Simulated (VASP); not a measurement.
# In4As3N (a cell with a defect) in VASP: relaxation of the atoms with PBE

Aim: the relaxation of the atoms of In4As3N (a cell with a defect) with PBE.

Program: VASP 6.6.1. These are calculated values, not measurements. Logs are shortened: lines on timing, memory, paths and dates and some standing lists are left out, and cuts for length are marked.

**1. Starting point**

The cell holds a defect, 8 atoms: a = 6.188 Å, b = 6.188 Å, c = 6.188 Å, α = 90.00°, β = 90.00°, γ = 90.00°.

**2. Relaxation of the atoms, PBE**

Input file INCAR:

```
  PREC = Normal
  ENCUT = 450
  EDIFF = 1E-6
  ISMEAR = 1
  SIGMA = 0.1
  LREAL = Auto
  LASPH = True
  NELM = 80
  ALGO = Normal
  ISIF = 2
  LWAVE = False
  LCHARG = False
  GGA = PE
  IBRION = 2
  NSW = 70
  EDIFFG = -0.025
  ICORELEVEL = 1
```

Input file KPOINTS:

```
regular mesh
0
Gamma
  4 4 4
```

Input file POSCAR:

```
In4As3N
1.0
    0.0000000000     -6.1882640000      0.0000000000
    0.0000000000      0.0000000000     -6.1882640000
    6.1882640000      0.0000000000      0.0000000000
In N As
4 1 3
Direct
    0.5000000000      0.5000000000      0.0000000000
    0.0000000000      0.5000000000      0.5000000000
    0.5000000000      0.0000000000      0.5000000000
    0.0000000000      0.0000000000      0.0000000000
    0.2500000000      0.2500000000      0.2500000000
    0.7500000000      0.2500000000      0.7500000000
    0.2500000000      0.7500000000      0.7500000000
    0.7500000000      0.7500000000      0.2500000000
```

Potentials or basis: VASP PAW PBE potentials, release 64 (In_d, N, As).

On the command line:

```
> cat potpaw_PBE.64/In_d/POTCAR potpaw_PBE.64/N/POTCAR potpaw_PBE.64/As/POTCAR > POTCAR
> mpirun -np 1 vasp_std > vasp.out
```

OUTCAR:

```text
PREC = Normal
   ENCUT = 450
   EDIFF = 1E-6
   ISMEAR = 1
   LREAL = Auto
   LASPH = True
   NELM = 80
   ISIF = 2
   GGA = PE
   IBRION = 2
   NSW = 70
   EDIFFG = -0.025

 ion  position               nearest neighbor table
   1  0.500  0.500  0.000-   5 2.68   6 2.68   7 2.68   8 2.68
   2  0.000  0.500  0.500-   5 2.68   6 2.68   7 2.68   8 2.68
   3  0.500  0.000  0.500-   5 2.68   6 2.68   7 2.68   8 2.68
   4  0.000  0.000  0.000-   5 2.68   6 2.68   7 2.68   8 2.68
   5  0.250  0.250  0.250-   1 2.68   2 2.68   3 2.68   4 2.68
   6  0.750  0.250  0.750-   1 2.68   2 2.68   3 2.68   4 2.68
   7  0.250  0.750  0.750-   1 2.68   2 2.68   3 2.68   4 2.68
   8  0.750  0.750  0.250-   1 2.68   2 2.68   3 2.68   4 2.68

  LATTYP: Found a simple cubic cell.
 ALAT       =     6.1882640000

  Lattice vectors:

 A1 = (   0.0000000000,  -6.1882640000,   0.0000000000)
 A2 = (   0.0000000000,   0.0000000000,  -6.1882640000)
 A3 = (   6.1882640000,   0.0000000000,   0.0000000000)

Analysis of symmetry for initial positions (statically):
=====================================================================
 Subroutine PRICEL returns:
 Original cell was already a primitive cell.

 Routine SETGRP: Setting up the symmetry group for a
 simple cubic supercell.

 Subroutine GETGRP returns: Found 24 space group operations
 (whereof  6 operations were pure point group operations)
 out of a pool of 48 trial point group operations.

The static configuration has the point symmetry C_3v.
 The point group associated with its full space group is T_d .

Analysis of symmetry for dynamics (positions and initial velocities):
=====================================================================
 Subroutine PRICEL returns:
 Original cell was already a primitive cell.

 Routine SETGRP: Setting up the symmetry group for a
 simple cubic supercell.

 Subroutine GETGRP returns: Found 24 space group operations
 (whereof  6 operations were pure point group operations)
 out of a pool of 48 trial point group operations.

The dynamic configuration has the point symmetry C_3v.
 The point group associated with its full space group is T_d .

 Subroutine INISYM returns: Found 24 space group operations
 (whereof  6 operations are pure point group operations),
 and found     1 'primitive' translations

----------------------------------------------------------------------------------------

                                     Primitive cell

  volume of cell :     236.9772

  direct lattice vectors                    reciprocal lattice vectors
     0.000000000 -6.188264000  0.000000000     0.000000000 -0.161596209  0.000000000
     0.000000000  0.000000000 -6.188264000     0.000000000  0.000000000 -0.161596209
     6.188264000  0.000000000  0.000000000     0.161596209  0.000000000  0.000000000

  length of vectors
     6.188264000  6.188264000  6.188264000     0.161596209  0.161596209  0.161596209

  position of ions in fractional coordinates (direct lattice)
     0.500000000  0.500000000  0.000000000
     0.000000000  0.500000000  0.500000000
     0.500000000  0.000000000  0.500000000
     0.000000000  0.000000000  0.000000000
     0.250000000  0.250000000  0.250000000
     0.750000000  0.250000000  0.750000000
     0.250000000  0.750000000  0.750000000
     0.750000000  0.750000000  0.250000000

  ion indices of the primitive-cell ions
   primitive index   ion index
                 1           1
                 2           2
                 3           3
                 4           4
                 5           5
                 6           6
                 7           7
                 8           8

----------------------------------------------------------------------------------------

 KPOINTS: regular mesh

Automatic generation of k-mesh.
 Grid dimensions read from file:
 generate k-points for:    4    4    4

 Generating k-lattice:

  Cartesian coordinates                     Fractional coordinates (reciprocal lattice)
     0.000000000 -0.040399052  0.000000000     0.250000000  0.000000000  0.000000000
     0.000000000  0.000000000 -0.040399052     0.000000000  0.250000000  0.000000000
     0.040399052  0.000000000  0.000000000     0.000000000  0.000000000  0.250000000

  Length of vectors
     0.040399052  0.040399052  0.040399052

  Shift w.r.t. Gamma in fractional coordinates (k-lattice)
     0.000000000  0.000000000  0.000000000

 Subroutine IBZKPT returns following result:
 ===========================================

 Found     10 irreducible k-points:

 Following reciprocal coordinates:
            Coordinates               Weight
  0.000000  0.000000  0.000000      1.000000
  0.250000  0.000000  0.000000      6.000000
  0.500000  0.000000  0.000000      3.000000
  0.250000  0.250000  0.000000     12.000000
  0.500000  0.250000  0.000000     12.000000
  0.500000  0.500000  0.000000      3.000000
  0.250000  0.250000  0.250000      8.000000
  0.500000  0.250000  0.250000     12.000000
  0.500000  0.500000  0.250000      6.000000
  0.500000  0.500000  0.500000      1.000000
   k-points           NKPTS =     10   k-points in BZ     NKDIM =     10   number of bands    NBANDS=     43
   number of dos      NEDOS =    301   number of ions     NIONS =      8
   total plane-waves  NPLWV =  32768
   dimension x,y,z NGX =    32 NGY =   32 NGZ =   32
   dimension x,y,z NGXF=    64 NGYF=   64 NGZF=   64
   ions per type =               4   1   3
   NGX,Y,Z   is equivalent  to a cutoff of   8.60,  8.60,  8.60 a.u.
   NGXF,Y,Z  is equivalent  to a cutoff of  17.19, 17.19, 17.19 a.u.
 SYSTEM =  unknown system
   PREC   = normal    normal or accurate (medium, high low for compatibility)
   ISTART =      0    job   : 0-new  1-cont  2-samecut
   ICHARG =      2    charge: 1-file 2-atom 10-const
   ISPIN  =      1    spin polarized calculation?
   LNONCOLLINEAR =      F non collinear calculations
   LSORBIT =      F    spin-orbit coupling
   LASPH  =      T    aspherical Exc in radial PAW
   ENCUT  =  450.0 eV  33.07 Ry    5.75 a.u.  10.70 10.70 10.70*2*pi/ulx,y,z
   NELM   =     80;   NELMIN=  2; NELMDL= -5     # of ELM steps
   EDIFF  = 0.1E-05   stopping-criterion for ELM
   LREAL  =      T    real-space projection
   EDIFFG = -.3E-01   stopping-criterion for IOM
   NSW    =     70    number of steps for IOM
   IBRION =      2    ionic relax: 0-MD 1-quasi-New 2-CG
   NFREE  =      1    steps in history (QN), initial steepest desc. (CG)
   ISIF   =      2    stress and relaxation
   ISYM   =      2    0-nonsym 1-usesym 2-fastsym
   POTIM  = 0.5000    time-step for ionic-motion
   TEBEG  =    0.0;   TEEND  =   0.0 temperature during run
   PSTRESS=    0.0 pullay stress
   NELECT =      72.0000    total number of electrons
   NUPDOWN=      -1.0000    fix difference up-down
   EMIN   =  10.00;   EMAX   =-10.00  energy-range for DOS
   EFERMI =   0.00;   METHOD = LEGACY
   ISMEAR =     1;   SIGMA  =   0.10  broadening in eV -4-tet -1-fermi 0-gaus
   EFERMI_NEDOS =   21; number of points for ismear=-14 and -15
   IALGO  =     38    algorithm
   IMIX   =      4    mixing-type and parameters
     AMIX     =   0.40;   BMIX     =  1.00
     AMIX_MAG =   1.60;   BMIX_MAG =  1.00
  volume/ion in A,a.u.               =      29.62       199.90
  Fermi-wavevector in a.u.,A,eV,Ry     =   1.100568  2.079772 16.480052  1.211250
  Thomas-Fermi vector in A             =   2.236981
   LORBIT       =      0    0 simple, 1 ext, 2 COOP (PROOUT), +10 PAW based schemes
   GGA     = PE    functional components
   LHFCALC =     F    Hartree Fock is set to
   AEXX    =    0.0000 exact exchange contribution
   IVDW    =     0    specifies the selected vdW correction
   LEPSILON=     F    determine dielectric tensor
   LRPA    =     F    only Hartree local field effects (RPA)
 conjugate gradient relaxation of ions
 non-spin polarized calculation
 Methfessel and Paxton  Order N= 1 SIGMA  =   0.10
  energy-cutoff  :      450.00
  volume of cell :      236.98
 maximum number of plane-waves:      5216
   NGX = 21   NGY = 21   NGZ = 21

--------------------------------------- Ionic step        1  -------------------------------------------

 number of electron      72.0000244 magnetization

 Free energy of the ion-electron system (eV)
  ---------------------------------------------------
  ext. energy  EPLUGINS =         0.00000000
  ---------------------------------------------------
  free energy    TOTEN  =       -31.22951993 eV

  energy without entropy =      -31.23035196  energy(sigma->0) =      -31.22979728

------------------------ aborting loop because EDIFF is reached ----------------------------------------

  FORCE on cell =-STRESS in cart. coord.  units (eV):
  Direction    XX          YY          ZZ          XY          YZ          ZX
  --------------------------------------------------------------------------------------
  -------------------------------------------------------------------------------------
  Total       -6.1053167     -6.1053167     -6.1053167      0.0000000     -0.0000000      0.0000000
  in kB      -41.2773947    -41.2773947    -41.2773947      0.0000000     -0.0000000      0.0000000
  external PRESSURE =     -41.2773947 kB  Pullay stress =       0.0000000 kB
[... 153 lines left out ...]
  energy  without entropy=      -32.1692878586  energy(sigma->0) =      -32.16725257

--------------------------------------- Ionic step        5  -------------------------------------------

 number of electron      71.9999767 magnetization

 Free energy of the ion-electron system (eV)
  ---------------------------------------------------
  ext. energy  EPLUGINS =         0.00000000
  ---------------------------------------------------
  free energy    TOTEN  =       -32.16729087 eV

  energy without entropy =      -32.17055661  energy(sigma->0) =      -32.16837945

 the core state eigenenergies are
   1-  1s -27740.1061  2s  -4146.5890  2p  -3720.5729  3s   -780.5411  3p   -641.0956
       3d   -424.7626  4s   -111.8648  4p    -70.3437
   2-  1s -27740.1061  2s  -4146.5890  2p  -3720.5729  3s   -780.5411  3p   -641.0956
       3d   -424.7626  4s   -111.8648  4p    -70.3437
   3-  1s -27740.1061  2s  -4146.5890  2p  -3720.5729  3s   -780.5411  3p   -641.0956
       3d   -424.7626  4s   -111.8648  4p    -70.3437
   4-  1s -27740.1061  2s  -4146.5890  2p  -3720.5729  3s   -780.5411  3p   -641.0956
       3d   -424.7626  4s   -111.8648  4p    -70.3437
   5-  1s   -373.7806
   6-  1s -11708.7051  2s  -1477.2318  2p  -1294.0670  3s   -181.0761  3p   -124.4510
       3d    -31.4583
   7-  1s -11708.7051  2s  -1477.2318  2p  -1294.0670  3s   -181.0761  3p   -124.4510
       3d    -31.4583
   8-  1s -11708.7051  2s  -1477.2318  2p  -1294.0670  3s   -181.0761  3p   -124.4510
       3d    -31.4583

 E-fermi :   3.1833     XC(G=0):  -8.5848

 val. band max:        3.0921974704   @ k =   0.2500   0.2500   0.0000
 cond. band min:       3.2300807139   @ k =   0.0000   0.0000   0.0000
 fundamental gap:      0.1378832435
 Fermi energy:         3.1833314691

 k-point     1 :       0.0000    0.0000    0.0000
  band No.  band energies     occupation
      1     -11.3821      2.00000
      2     -11.0591      2.00000
      3     -11.0591      2.00000
      4     -10.9595      2.00000
      5     -10.9595      2.00000
      6     -10.9595      2.00000
[... 484 lines left out ...]
  FREE ENERGIE OF THE ION-ELECTRON SYSTEM (eV)
  ---------------------------------------------------
  free  energy   TOTEN  =       -32.1672908735 eV

  energy  without entropy=      -32.1705566050  energy(sigma->0) =      -32.16837945

 reached required accuracy - stopping structural energy minimisation
```

Wall time 3.2 min (1 thread of Intel Xeon Platinum 8488C (Sapphire Rapids), shared host); peak memory 0.21 GiB.

Results:

```yaml
Free_energy: -32.1673 eV
Energy_gained_by_relaxing: 117.2 meV/atom
Ionic_steps: 5
Largest_force_after_relaxing: 0.006 eV/Å
Band_gap_on_the_k_mesh: none (metal or under the smearing width)
```

Forces in eV/Å, atoms in the order of the input:
```
In  -0.004 -0.004 -0.004
In   0.004  0.004 -0.004
In   0.004 -0.004  0.004
In  -0.004  0.004  0.004
N    0.000  0.000  0.000
As   0.000  0.000  0.000
As   0.000  0.000  0.000
As   0.000  0.000  0.000
```

Step by step:
```tsv
step	energy change (eV)	largest force (eV/Å)	pressure (GPa)
1	0.0000	1.5812	-4.13
2	-0.4304	1.2127	-5.01
3	-0.9059	0.3408	-5.89
4	-0.9367	0.0733	-6.01
5	-0.9378	0.0065	-6.05
```

Final structure:
```cif
data_structure
_symmetry_space_group_name_H-M 'P 1'
_symmetry_Int_Tables_number 1
_cell_length_a 6.1883
_cell_length_b 6.1883
_cell_length_c 6.1883
_cell_angle_alpha 90.000
_cell_angle_beta 90.000
_cell_angle_gamma 90.000
_cell_volume 236.98
loop_
_atom_site_label
_atom_site_type_symbol
_atom_site_fract_x
_atom_site_fract_y
_atom_site_fract_z
_atom_site_occupancy
In1 In 0.47431 0.47431 0.02569 1
In2 In 0.02569 0.47431 0.47431 1
In3 In 0.47431 0.02569 0.47431 1
In4 In 0.02569 0.02569 0.02569 1
N1 N 0.25000 0.25000 0.25000 1
As1 As 0.75000 0.25000 0.75000 1
As2 As 0.25000 0.75000 0.75000 1
As3 As 0.75000 0.75000 0.25000 1
```

Core levels (eV, on the scale of the bands):
```csv
atom,levels
1 In,"1s -27740.1, 2s -4146.6, 2p -3720.6, 3s -780.5, 3p -641.1, 3d -424.8, 4s -111.9, 4p -70.3"
2 In,"1s -27740.1, 2s -4146.6, 2p -3720.6, 3s -780.5, 3p -641.1, 3d -424.8, 4s -111.9, 4p -70.3"
3 In,"1s -27740.1, 2s -4146.6, 2p -3720.6, 3s -780.5, 3p -641.1, 3d -424.8, 4s -111.9, 4p -70.3"
4 In,"1s -27740.1, 2s -4146.6, 2p -3720.6, 3s -780.5, 3p -641.1, 3d -424.8, 4s -111.9, 4p -70.3"
5 N,1s -373.8
6 As,"1s -11708.7, 2s -1477.2, 2p -1294.1, 3s -181.1, 3p -124.5, 3d -31.5"
```

Caveat: the cutoff is under 1.25 times the usual one of these potentials, so pressure, stress and relaxed cells hold a basis-set (Pulay) error.

The «fundamental gap» in VASP's log is the distance between the sampled levels on either side of the Fermi energy, which even a metal has on a finite mesh.

A second look at the settings:

There is a warning in the output of the VASP run above:

```
You have a (more or less) 'small supercell' and for smaller cells
it is recommended to use the reciprocal-space projection scheme!
The real-space optimization is not efficient for small cells and it
is also less accurate ...
Therefore, set LREAL=.FALSE. in the INCAR file.
```

LREAL = Auto evaluates the projectors on a real-space grid. That approximation is meant to save time in large cells, and LREAL = .FALSE. avoids its error.

The run was repeated with this line in the INCAR, all else as before:

```
LREAL = .FALSE.
```

The warning no longer appears.

|  | first run | second run |
| --- | --- | --- |
| energy per atom, σ → 0 (eV) | -4.0210 | -4.0207 |
| pressure (GPa) | -6.05 | -6.05 |

Here the values hardly move, which could only be known by checking.

Both runs used VASP 6.6.1, the later one in a build with local bug fixes. The second took 164 s on one core of an Intel Xeon 6975P-C, on a shared host.
